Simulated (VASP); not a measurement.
The system is B5As2.

```xyz
7
Lattice="3.8130 0.0000 0.0000 -1.9065 3.3021 0.0000 0.0000 0.0000 7.9055" Properties=species:S:1:pos:R:3 pbc="T T T"
B     1.9065    0.0000    3.9528
B    -0.9532    1.6511    3.9528
B     0.9532    1.6511    3.9528
B     0.0000    0.0000    0.0000
B     0.0000    0.0000    3.9528
As    0.0000    0.0000    6.1162
As    0.0000    0.0000    1.7893
```

The cell was built from a structure type or drawn by symmetry, and may not be a known phase.

* Program: VASP 6.6.1
* Task: relaxation of cell and atoms
* Functional: PBE
* Potentials or basis: VASP PAW PBE potentials, release 64 (B, As)
* Cutoff: 500 eV
* k mesh: 5 × 5 × 2
* Occupations: gaussian, width 0.2 eV
* Spin: no spin polarisation

At the start: pressure -0.9 GPa; volume 14.22 Å³/atom.

Task: Where does the relaxation end?

Result: Over 16 steps the energy falls by 530.3 meV/atom and the volume is 15.46 Å³/atom (+8.7 %); space group P6/mmm (No. 191, to 0.1 Å) before and after.

Step by step:
```tsv
step	energy change (eV)	largest force (eV/Å)	pressure (GPa)	volume (Å³)
1	0.0000	0.0881	-0.88	99.54
2	-1.2186	2.1929	-3.36	97.78
3	-1.8435	3.2495	5.55	91.73
4	-2.2210	2.7446	-2.59	95.22
5	-2.2506	2.8821	-1.04	94.28
6	-2.9568	2.0283	6.19	92.04
7	-2.9828	1.8131	7.89	91.63
8	-3.5368	0.0369	4.51	97.14
9	-3.5489	0.4178	4.39	98.08
10	-3.6467	0.3341	-0.47	103.61
11	-3.6478	0.4256	-1.04	104.36
12	-3.6749	0.4166	-0.47	104.76
13	-3.6921	0.4005	0.50	105.35
14	-3.7069	0.1472	0.96	106.46
15	-3.7070	0.0976	0.92	106.37
16	-3.7122	0.0228	-0.15	108.24
```

Final structure:
```xyz
7
Lattice="3.4029 0.0000 0.0000 -1.7014 2.9470 0.0000 0.0000 0.0000 10.7939" Properties=species:S:1:pos:R:3 pbc="T T T"
B     1.7014    0.0000    5.3970
B    -0.8507    1.4735    5.3970
B     0.8507    1.4735    5.3970
B     0.0000    0.0000   10.7939
B     0.0000    0.0000    5.3970
As    1.7014    2.9470    8.9062
As    0.0000    0.0000    1.8877
```

Caveat: the k points lie up to 0.43 Å⁻¹ apart in the final cell; the highest band isn't always empty, so the run may have too few bands; a cell axis changed by over 15 % at a fixed basis, so the end point is rough; this functional lacks dispersion, which binds the layers, so the pressure and a relaxed spacing across them are unreliable.

The PBE cell relaxation behind this (7 atoms in its input) took 6.3 min (wall time) on one MPI rank of Intel Xeon 8259CL. Command: `mpirun -np 1 vasp_std > vasp.out`. The host was shared, so the time is rough.

Follow-up:

The output of the VASP run above holds a warning:

```
Your highest band is occupied at some k-points! Unless you are
performing a calculation for an insulator or semiconductor, without
unoccupied bands, you have included TOO FEW BANDS!! Please increase
the parameter NBANDS in file INCAR to ensure that the highest band
is unoccupied at all k-points. It is always recommended to include
a few unoccupied bands to accelerate the convergence of
molecular-dynamics runs (even for insulators or semiconductors),
since the presence of unoccupied bands improves wavefunction
prediction and helps to suppress 'band-crossings'.
```

With 16 bands the highest one wasn't always empty. A run without an empty band can't tell whether further states should be occupied, and if they should, its results are off.

So the calculation was run again with this line in the INCAR, all else as before:

```
NBANDS = 23
```

The warning no longer appears.

|  | first run | second run |
| --- | --- | --- |
| relaxed volume per atom (Å³) | 15.46 | 15.47 |
| relaxed length of the first cell vector (Å) | 3.403 | 3.403 |
| relaxed length of the third cell vector (Å) | 10.794 | 10.795 |

Here the values hardly move, which could only be known by checking. The table's cell vectors are those of the input file, which needn't be the axes named or drawn above.

Both runs used VASP 6.6.1, the later one in a build with local bug fixes. The second took 272 s on one core of an Intel Xeon Platinum 8259CL, on a shared host.
